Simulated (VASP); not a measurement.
# GW on SnSe2: a test of the settings

Aim: test the GW correction to the gap of SnSe2. The starting structure is a measured crystal structure from the Crystallography Open Database. Cell and atoms stay as given.

Main program and level: VASP 6.6.1; GW on LDA orbitals, with plane waves and PAW data sets made for GW.

## 1. Set-up

It takes space group P-3m1 (No. 164, trigonal). Conventional cell: a = 3.811 Å, b = 3.811 Å, c = 6.141 Å, α = 90.00°, β = 90.00°, γ = 120.00°. Nearest to Sn lie 6 Se at 2.68 Å. Nearest to Se lie 3 Sn at 2.68 Å. Farther neighbours and most contacts between anions are not listed.

Coordinates:

```xyz
3
Lattice="3.8108 0.0000 0.0000 -1.9054 3.3002 0.0000 0.0000 0.0000 6.1410" Properties=species:S:1:pos:R:3 pbc="T T T"
Sn    0.0000    0.0000    0.0000
Se    1.9054    1.1001    4.6107
Se    0.0000    2.2002    1.5303
```

## 2. G0W0 (response cutoff 100 eV, 4×4×2 mesh)

It reads the orbitals and their derivatives (WAVECAR and WAVEDER) of a run with the empty bands, which follows a ground-state run; neither is shown.

INCAR reads:

```
SYSTEM = SnSe2
PREC = Accurate
ENCUT = 300
ISMEAR = 0
SIGMA = 0.01
LREAL = .FALSE.
GGA = CA
NBANDS = 176
ALGO = EVGW0
NELMGW = 1
ENCUTGW = 100
NOMEGA = 40
PRECFOCK = Fast
NBANDSGW = 24
LWAVE = .FALSE.
LCHARG = .FALSE.
```

POSCAR reads:

```
SnSe2
1.0
    3.8108000000      0.0000000000      0.0000000000
   -1.9054000000      3.3002496087      0.0000000000
    0.0000000000      0.0000000000      6.1410000000
Sn Se
1 2
Direct
    0.0000000000      0.0000000000      0.0000000000
    0.6666666667      0.3333333333      0.7508000000
    0.3333333333      0.6666666667      0.2492000000
```

KPOINTS reads:

```
Automatic mesh
0
Gamma
4 4 2
0 0 0
```

The projector-augmented-wave data sets are Sn_d_GW and Se_GW (LDA family, release 64).

Command:

```bash
mpirun -np 4 vasp_std
```

Log:

```text
[banner, memory and clock lines left out]
running    4 mpi-ranks, on    1 nodes
 distrk:  each k-point on    4 cores,    1 groups
 distr:  one band on    1 cores,    4 groups

 POSCAR found type information on POSCAR SnSe
 POSCAR found :  2 types and       3 ions
|                                                                             |
|           W    W    AA    RRRRR   N    N  II  N    N   GGGG   !!!           |
|           W    W   A  A   R    R  NN   N  II  NN   N  G    G  !!!           |
|           W    W  A    A  R    R  N N  N  II  N N  N  G       !!!           |
|           W WW W  AAAAAA  RRRRR   N  N N  II  N  N N  G  GGG   !            |
|           WW  WW  A    A  R   R   N   NN  II  N   NN  G    G                |
|           W    W  A    A  R    R  N    N  II  N    N   GGGG   !!!           |
|                                                                             |
|     The default for ENCUTGWSOFT is different in this version of VASP.       |
|     please manually set ENCUTGWSOFT =100 in the INCAR file.                 |
|                                                                             |

 LDA part: xc-table for (Slater(with rela. corr.)+CA(PZ))
 , standard interpolation
 found WAVECAR, reading the header
 POSCAR, INCAR and KPOINTS ok, starting setup
 FFT: planning ... GRIDC
 FFT: planning ... GRID_SOFT
 FFT: planning ... GRID
 reading WAVECAR
 the WAVECAR file was read successfully
 initial charge from wavefunction
 available memory per node:    191.20 GB, setting MAXMEM to    195785

 The Fermi energy was updated, please check that it is located mid-gap
 values below the HOMO (VB) or above the LUMO (CB) will cause erroneous energies
 E-fermi :   3.6515

 calculate exact exchange contribution
 the WAVEDER file was read successfully
|                                                                             |
|           W    W    AA    RRRRR   N    N  II  N    N   GGGG   !!!           |
|           W    W   A  A   R    R  NN   N  II  NN   N  G    G  !!!           |
|           W    W  A    A  R    R  N N  N  II  N N  N  G       !!!           |
|           W WW W  AAAAAA  RRRRR   N  N N  II  N  N N  G  GGG   !            |
|           WW  WW  A    A  R   R   N   NN  II  N   NN  G    G                |
|           W    W  A    A  R    R  N    N  II  N    N   GGGG   !!!           |
|                                                                             |
|     Automatic setting of frequency mesh for GW failed. Frequency mesh       |
|     properly not suitable for determining QP energies. Consider             |
|     increasing number of kpoints.                                           |
|                                                                             |

energies w=
    0.000    0.000    0.387    0.000    0.772    0.000    1.153    0.000
    1.527    0.000    1.894    0.000    2.253    0.000    2.604    0.000
    2.947    0.000    3.283    0.000    3.613    0.000    3.938    0.000
    4.261    0.000    4.583    0.000    4.905    0.000    5.230    0.000
    5.561    0.000    5.899    0.000    6.248    0.000    6.611    0.000
    6.993    0.000    7.396    0.000    7.828    0.000    8.295    0.000
    8.805    0.000    9.369    0.000   10.001    0.000   10.719    0.000
   11.548    0.000   12.522    0.000   13.688    0.000   15.119    0.000
   16.920    0.000   19.264    0.000   22.445    0.000   27.009    0.000
   34.094    0.000   46.538    0.000   73.936    0.000  182.413    0.000
 responsefunction array rank=     180
 LDA part: xc-table for (Slater(with rela. corr.)+CA(PZ))
 , standard interpolation

 min. memory requirement per mpi rank    118.1 MB, per node    472.4 MB

 allocating  10 responsefunctions rank=   180
 shmem allocating  40 responsefunctions rank=   180
 response function shared by NCSHMEM nodes    1
 Doing           10  frequencies on each core in blocks of           40
NQ=   1    0.0000    0.0000    0.0000,
|.........|.........|.........|.........|.........|.........|.........|.........
 performed        203000 updates of chi_q(r,r)
[... 5 lines left out ...]
NQ=   3    0.5000    0.0000    0.0000,
|.........|.........|.........|.........|.........|.........|.........|.........
 performed        912000 updates of chi_q(r,r)
 total number of BLAS operations        212.01 Gflops
NQ=   4    0.2500    0.2500    0.0000,
|.........|.........|.........|.........|.........|.........|.........|.........
 performed       1317000 updates of chi_q(r,r)
 total number of BLAS operations        316.07 Gflops
NQ=   5    0.0000    0.0000    0.5000,
|.........|.........|.........|.........|.........|.........|.........|.........
 performed       1520000 updates of chi_q(r,r)
 total number of BLAS operations        367.58 Gflops
NQ=   6    0.2500    0.0000    0.5000,
|.........|.........|.........|.........|.........|.........|.........|.........
 performed       1925000 updates of chi_q(r,r)
 total number of BLAS operations        465.90 Gflops
NQ=   7    0.5000    0.0000    0.5000,
|.........|.........|.........|.........|.........|.........|.........|.........
 performed       2229000 updates of chi_q(r,r)
 total number of BLAS operations        544.85 Gflops
NQ=   8    0.2500    0.2500    0.5000,
|.........|.........|.........|.........|.........|.........|.........|.........
 performed       2634000 updates of chi_q(r,r)
 total number of BLAS operations        645.44 Gflops
 resolving degeneracies of screened two electron integrals

 calculate QP shifts <psi_nk| G(iteration)W_0 |psi_nk>: iteration 1
 entering main loop
```

Elapsed: 88 s, on 4 MPI ranks of Intel Xeon Platinum 8375C at 2.90GHz (Ice Lake), shared host; peak memory 0.69 GiB; 5.8 min of CPU time.

The logs omit lines about the potential files and the build; timing stands in the text.

OUTCAR, selected parts (step 2):

```text
ion  position               nearest neighbor table
   1  0.000  0.000  0.000-   2 2.68   3 2.68   3 2.68   2 2.68   2 2.68   3 2.68
   2  0.667  0.333  0.751-   1 2.68   1 2.68   1 2.68
   3  0.333  0.667  0.249-   1 2.68   1 2.68   1 2.68

  LATTYP: Found a hexagonal cell.
 ALAT       =     3.8108000000
 C/A-ratio  =     1.6114726567

 Subroutine GETGRP returns: Found 12 space group operations
 (whereof 12 operations were pure point group operations)

The static configuration has the point symmetry D_3d.

 Found      8 irreducible k-points:

   k-points           NKPTS =      8   k-points in BZ     NKDIM =     32   number of bands    NBANDS=    176

   dimension x,y,z NGX =    24 NGY =   24 NGZ =   36
   dimension x,y,z NGXF=    48 NGYF=   48 NGZF=   72

   ENCUT  =  300.0 eV  22.05 Ry    4.70 a.u.   5.38  5.38  8.67*2*pi/ulx,y,z

   NELECT =      26.0000    total number of electrons

  energy-cutoff  :      300.00
  volume of cell :       77.23
      direct lattice vectors                 reciprocal lattice vectors
     3.810800000  0.000000000  0.000000000     0.262412092  0.151503692  0.000000000
    -1.905400000  3.300249609  0.000000000     0.000000000  0.303007384  0.000000000
     0.000000000  0.000000000  6.141000000     0.000000000  0.000000000  0.162839928

 k-points in reciprocal lattice and weights: Automatic mesh
   0.00000000  0.00000000  0.00000000       0.031
   0.25000000  0.00000000  0.00000000       0.188
   0.50000000  0.00000000  0.00000000       0.094
   0.25000000  0.25000000  0.00000000       0.188
   0.00000000  0.00000000  0.50000000       0.031
   0.25000000  0.00000000  0.50000000       0.188
   0.50000000  0.00000000  0.50000000       0.094
   0.25000000  0.25000000  0.50000000       0.188

 E-fermi :   3.6515

 QP shifts <psi_nk| G(iteration)W_0 |psi_nk>: iteration 1
 for sc-GW calculations column KS-energies equals QP-energies in previous step
 and V_xc(KS)=  KS-energies - (<T + V_ion + V_H > + <T+V_H+V_ion>^1  + <V_x>^1)
 k-point   1 :       0.0000    0.0000    0.0000
  band No.  KS-energies  QP-energies   sigma(KS)   V_xc(KS)     V^pw_x(r,r')   Z            occupation Imag(sigma)
    ...
     10       2.5788       2.3529     -12.7898     -12.4813     -14.6242       0.7321       2.0000       0.2009
     11       2.9096       2.7174     -12.7227     -12.4582     -14.4417       0.7264       2.0000       0.1915
     12       2.9096       2.7174     -12.7227     -12.4582     -14.4417       0.7264       2.0000       0.1915
     13       3.2716       3.0652     -12.8616     -12.5785     -14.7129       0.7290       2.0000       0.1906
     14       4.1604       4.6854     -11.0270     -11.7124      -7.6939       0.7659       0.0000      -0.0266
     15       6.0623       6.5236      -9.8634     -10.4597      -5.7875       0.7738       0.0000      -0.0818
     16       7.8038       8.3394     -10.7308     -11.4335      -6.2723       0.7622       0.0000      -0.1331
     17       7.8038       8.3394     -10.7308     -11.4335      -6.2723       0.7622       0.0000      -0.1331
    ...

 k-point   2 :       0.2500    0.0000    0.0000
  band No.  KS-energies  QP-energies   sigma(KS)   V_xc(KS)     V^pw_x(r,r')   Z            occupation Imag(sigma)
    ...
     10       0.8966       0.6197     -11.8696     -11.4938     -14.1009       0.7369       2.0000       0.3082
     11       1.2798       1.0048     -12.3544     -11.9786     -14.5171       0.7316       2.0000       0.2713
     12       3.0646       2.8436     -12.6141     -12.3108     -14.4133       0.7288       2.0000       0.1867
     13       3.1635       2.9735     -12.8295     -12.5689     -14.4906       0.7293       2.0000       0.1804
     14       5.1755       5.6093     -11.2598     -11.8363      -7.6956       0.7524       0.0000      -0.0564
     15       7.0499       7.5753     -10.1948     -10.8773      -6.0436       0.7698       0.0000      -0.0975
     16       8.5751       9.1335     -10.7903     -11.5316      -6.2016       0.7532       0.0000      -0.1574
     17       8.8493       9.3788     -10.3756     -11.0740      -5.8752       0.7582       0.0000      -0.1630
    ...

 k-point   3 :       0.5000    0.0000    0.0000
  band No.  KS-energies  QP-energies   sigma(KS)   V_xc(KS)     V^pw_x(r,r')   Z            occupation Imag(sigma)
    ...
     10       0.3363      -0.0108     -11.7437     -11.2724     -14.4342       0.7364       2.0000       0.3944
     11       0.5847       0.2805     -12.2153     -11.8012     -14.6024       0.7348       2.0000       0.3229
     12       2.0327       1.7979     -11.5871     -11.2659     -13.3959       0.7308       2.0000       0.2221
     13       2.9903       2.7819     -12.7463     -12.4603     -14.4838       0.7289       2.0000       0.1874
     14       4.3401       4.6659     -11.2369     -11.6681      -8.1136       0.7558       0.0000      -0.0287
     15       6.9004       7.3493      -9.7570     -10.3381      -5.6348       0.7726       0.0000      -0.0959
     16       8.5967       8.8477      -8.8327      -9.1580      -4.5885       0.7717       0.0000      -0.1333
     17       8.6436       9.1526     -10.4274     -11.1019      -5.9175       0.7546       0.0000      -0.1600
    ...

 k-point   4 :       0.2500    0.2500    0.0000
  band No.  KS-energies  QP-energies   sigma(KS)   V_xc(KS)     V^pw_x(r,r')   Z            occupation Imag(sigma)
    ...
     10      -0.3246      -0.6819     -11.8327     -11.3552     -14.4985       0.7484       2.0000       0.4363
     11       0.7682       0.4627     -12.1480     -11.7344     -14.4171       0.7387       2.0000       0.3135
     12       1.3739       1.0924     -11.5992     -11.2157     -13.7549       0.7341       2.0000       0.2863
     13       2.4683       2.2126     -12.1546     -11.8015     -14.0974       0.7243       2.0000       0.2091
     14       4.8754       5.2748     -11.0434     -11.5756      -7.6916       0.7507       0.0000      -0.0452
     15       8.9921       9.5366     -10.6414     -11.3617      -5.9974       0.7560       0.0000      -0.1786
     16       9.3945      10.0085     -10.6535     -11.4670      -5.9858       0.7548       0.0000      -0.1928
     17       9.5964      10.1610     -10.8070     -11.5600      -6.0047       0.7498       0.0000      -0.2209
    ...

[... 4 further parts left out ...]
```

G0W0 (response cutoff 100 eV, 4×4×2 mesh): the quasiparticle gap on this mesh is 1.313 eV, +0.554 eV from the LDA gap on the same points, with 176 bands.

## 3. G0W0 (response cutoff 160 eV, 4×4×2 mesh)

It reads the orbitals and their derivatives (WAVECAR and WAVEDER) of a run with the empty bands, which follows a ground-state run; neither is shown.

INCAR, as its differences from that of step 2:

```diff
@@ -7,6 +7,6 @@
 GGA = CA
-NBANDS = 176
+NBANDS = 356
 ALGO = EVGW0
 NELMGW = 1
-ENCUTGW = 100
+ENCUTGW = 160
 NOMEGA = 40
```

POSCAR is that of step 2.

KPOINTS is that of step 2.

Command:

```bash
mpirun -np 4 vasp_std
```

Log:

```text
[banner, memory and clock lines left out]
running    4 mpi-ranks, on    1 nodes
[...]
|                                                                             |
|           W    W    AA    RRRRR   N    N  II  N    N   GGGG   !!!           |
|           W    W   A  A   R    R  NN   N  II  NN   N  G    G  !!!           |
|           W    W  A    A  R    R  N N  N  II  N N  N  G       !!!           |
|           W WW W  AAAAAA  RRRRR   N  N N  II  N  N N  G  GGG   !            |
|           WW  WW  A    A  R   R   N   NN  II  N   NN  G    G                |
|           W    W  A    A  R    R  N    N  II  N    N   GGGG   !!!           |
|                                                                             |
|     The default for ENCUTGWSOFT is different in this version of VASP.       |
|     please manually set ENCUTGWSOFT =160 in the INCAR file.                 |
|                                                                             |

 LDA part: xc-table for (Slater(with rela. corr.)+CA(PZ))
[...]
total number of BLAS operations       1808.97 Gflops
NQ=   4    0.2500    0.2500    0.0000,
|.........|.........|.........|.........|.........|.........|.........|.........
 performed       2713000 updates of chi_q(r,r)
 total number of BLAS operations       2681.40 Gflops
NQ=   5    0.0000    0.0000    0.5000,
|.........|.........|.........|.........|.........|.........|.........|.........
 performed       3135000 updates of chi_q(r,r)
 total number of BLAS operations       3062.61 Gflops
NQ=   6    0.2500    0.0000    0.5000,
|.........|.........|.........|.........|.........|.........|.........|.........
 performed       3967000 updates of chi_q(r,r)
 total number of BLAS operations       3832.22 Gflops
NQ=   7    0.5000    0.0000    0.5000,
|.........|.........|.........|.........|.........|.........|.........|.........
 performed       4594000 updates of chi_q(r,r)
 total number of BLAS operations       4511.65 Gflops
NQ=   8    0.2500    0.2500    0.5000,
|.........|.........|.........|.........|.........|.........|.........|.........
 performed       5426000 updates of chi_q(r,r)
 total number of BLAS operations       5413.24 Gflops
 resolving degeneracies of screened two electron integrals

 calculate QP shifts <psi_nk| G(iteration)W_0 |psi_nk>: iteration 1
 entering main loop
[key lines of the parts left out:]
E-fermi :   3.6515
```

Run time: 4.9 min. Hardware: 4 MPI ranks; peak memory 1.2 GiB.

From OUTCAR (step 3):

```text
 QP shifts <psi_nk| G(iteration)W_0 |psi_nk>: iteration 1
 for sc-GW calculations column KS-energies equals QP-energies in previous step
 and V_xc(KS)=  KS-energies - (<T + V_ion + V_H > + <T+V_H+V_ion>^1  + <V_x>^1)
 k-point   1 :       0.0000    0.0000    0.0000
  band No.  KS-energies  QP-energies   sigma(KS)   V_xc(KS)     V^pw_x(r,r')   Z            occupation Imag(sigma)
    ...
     10       2.5788       2.1454     -13.0746     -12.4813     -14.6242       0.7306       2.0000       0.0157
     11       2.9096       2.5132     -13.0052     -12.4582     -14.4417       0.7247       2.0000       0.0391
     12       2.9096       2.5132     -13.0052     -12.4582     -14.4417       0.7247       2.0000       0.0391
     13       3.2716       2.8490     -13.1593     -12.5785     -14.7129       0.7276       2.0000       0.0247
     14       4.1604       4.4931     -11.2771     -11.7124      -7.6939       0.7644       0.0000      -0.2026
     15       6.0623       6.3821     -10.0459     -10.4597      -5.7875       0.7732       0.0000      -0.2533
     16       7.8038       8.1628     -10.9619     -11.4335      -6.2723       0.7612       0.0000      -0.3204
     17       7.8038       8.1628     -10.9619     -11.4335      -6.2723       0.7612       0.0000      -0.3204
    ...

[... 1 part as in an earlier step ...]

[... 2 further parts left out ...]
[key lines of the parts left out:]
E-fermi :   3.6515
```

G0W0 (response cutoff 160 eV, 4×4×2 mesh): the quasiparticle gap on this mesh is 1.353 eV, +0.594 eV from the LDA gap on the same points, with 356 bands.

## Correction: the frequency grid was too coarse

The log of the run of step 3 holds a warning that should have been acted on:

```text
 -----------------------------------------------------------------------------
|                                                                             |
|           W    W    AA    RRRRR   N    N  II  N    N   GGGG   !!!           |
|           W    W   A  A   R    R  NN   N  II  NN   N  G    G  !!!           |
|           W    W  A    A  R    R  N N  N  II  N N  N  G       !!!           |
|           W WW W  AAAAAA  RRRRR   N  N N  II  N  N N  G  GGG   !            |
|           WW  WW  A    A  R   R   N   NN  II  N   NN  G    G                |
|           W    W  A    A  R    R  N    N  II  N    N   GGGG   !!!           |
|                                                                             |
|     Automatic setting of frequency mesh for GW failed. Frequency mesh       |
|     properly not suitable for determining QP energies. Consider             |
|     increasing number of kpoints.                                           |
|                                                                             |
 -----------------------------------------------------------------------------
```

The input set NOMEGA = 40 and nothing else about the grid, which reaches 188 eV with a spacing of 0.63 eV near 10 eV. Its first step, 0.39 eV, is too large beside a starting gap of 0.76 eV. The warning suggests more k points, but the grid itself can be refined on the same mesh. Unless CSHIFT is set, fewer frequencies also mean a wider broadening of the response, and a wide broadening shifts the quasiparticle levels.

The cure is more frequencies, with the end of the grid's dense part (OMEGAMAX) set by hand. CSHIFT is fixed as well, or the broadening would change with every grid. After a fresh ground state and empty bands, the GW step runs with these changes:

```diff
-NOMEGA = 40
+NOMEGA = 384
+MAXMEM = 1400
+OMEGAMAX = 30
+CSHIFT = 0.2
```

MAXMEM only caps each rank's memory. Started by `mpirun -np 4 vasp_std`, it gives these band edges in OUTCAR:

```text
 k-point   1 :       0.0000    0.0000    0.0000
  band No.  KS-energies  QP-energies   sigma(KS)   V_xc(KS)     V^pw_x(r,r')   Z            occupation Imag(sigma)
    ...
     13       3.2716       2.9180     -13.0701     -12.5785     -14.7129       0.7192       2.0000       0.0242
    ...
 k-point   7 :       0.5000    0.0000    0.5000
  band No.  KS-energies  QP-energies   sigma(KS)   V_xc(KS)     V^pw_x(r,r')   Z            occupation Imag(sigma)
    ...
     14       4.0313       4.2340     -11.2964     -11.5704      -8.0403       0.7398       0.0000      -0.0548
```

One finer run alone wouldn't show convergence, so it is part of a series:

| run | NOMEGA | OMEGAMAX (eV) | CSHIFT (eV) | spacing near 10 eV (eV) | grid warning | gap (eV) | wall time |
| --- | --- | --- | --- | --- | --- | --- | --- |
| first run | 40 | default | default | 0.63 | yes | 1.353 | 4.9 min |
| the same again | 40 | default | default | 0.63 | yes | 1.353 | 3.6 min |
| test | 192 | 30 | 0.4 | 0.29 | no | 1.346 | 4.3 min |
| test | 192 | 30 | 0.2 | 0.29 | no | 1.317 | 4 min |
| rerun | 384 | 30 | 0.2 | 0.15 | no | 1.316 | 4.6 min |
| test | 384 | 30 | 0.1 | 0.15 | no | 1.316 | 4.5 min |

Doubling the grid from 192 to 384 points moves the gap by 1 meV, and the warning is gone. Halving the broadening from 0.4 to 0.2 eV moves it by 30 meV, and halving it again by under 1 meV. The rerun is thus converged in the frequency integration to about 0.02 eV. The first run was on 4 MPI ranks of Intel Xeon Platinum 8375C at 2.90GHz (Ice Lake), shared host. The new runs used another build of VASP 6.6.1, on 4 MPI ranks of AMD EPYC (Zen 3) in a virtual machine, shared host.

Each of these GW runs was repeated in this way:

| run | first gap (eV) | rerun (eV) | change (eV) | direct gap (eV) | NOMEGA | last doubling (eV) | wall time, on various hosts |
| --- | --- | --- | --- | --- | --- | --- | --- |
| G0W0 on LDA, 176 bands, ENCUTGW 100 eV (step 2) | 1.313 | 1.279 | -0.034 | 1.620 → 1.582 | 40 → 384 | +0.001 | 88 s (4 ranks) → 56 s (8 ranks) |
| G0W0 on LDA, 356 bands, ENCUTGW 160 eV (step 3) | 1.353 | 1.316 | -0.037 | 1.644 → 1.604 | 40 → 384 | -0.001 | 4.9 min (4 ranks) → 4.6 min (4 ranks) |

The coarse grids put every gap too high, by 0.03 to 0.04 eV. The reruns' values replace them. Differences between these gaps change by up to 0.003 eV. Any other number above that rests on the quasiparticle levels is still that of the coarse grid. Convergence in the bands, the response cutoff and the k mesh is a separate matter, which this test doesn't settle.

(Continued in part 2 of 3.)

[Lines on the potential files, build, host, timing and source positions are cut from VASP's logs without a mark.]

[Logs are printed without paths, hosts, clocks, repeated set-up lines and the standing remarks that a program may print on its own settings, such as how far it seeks lower states.]

[Hosts, paths, dates, database ids (printed as entryN), source tags and the programs' standing remarks are cut or masked in the printed files.]
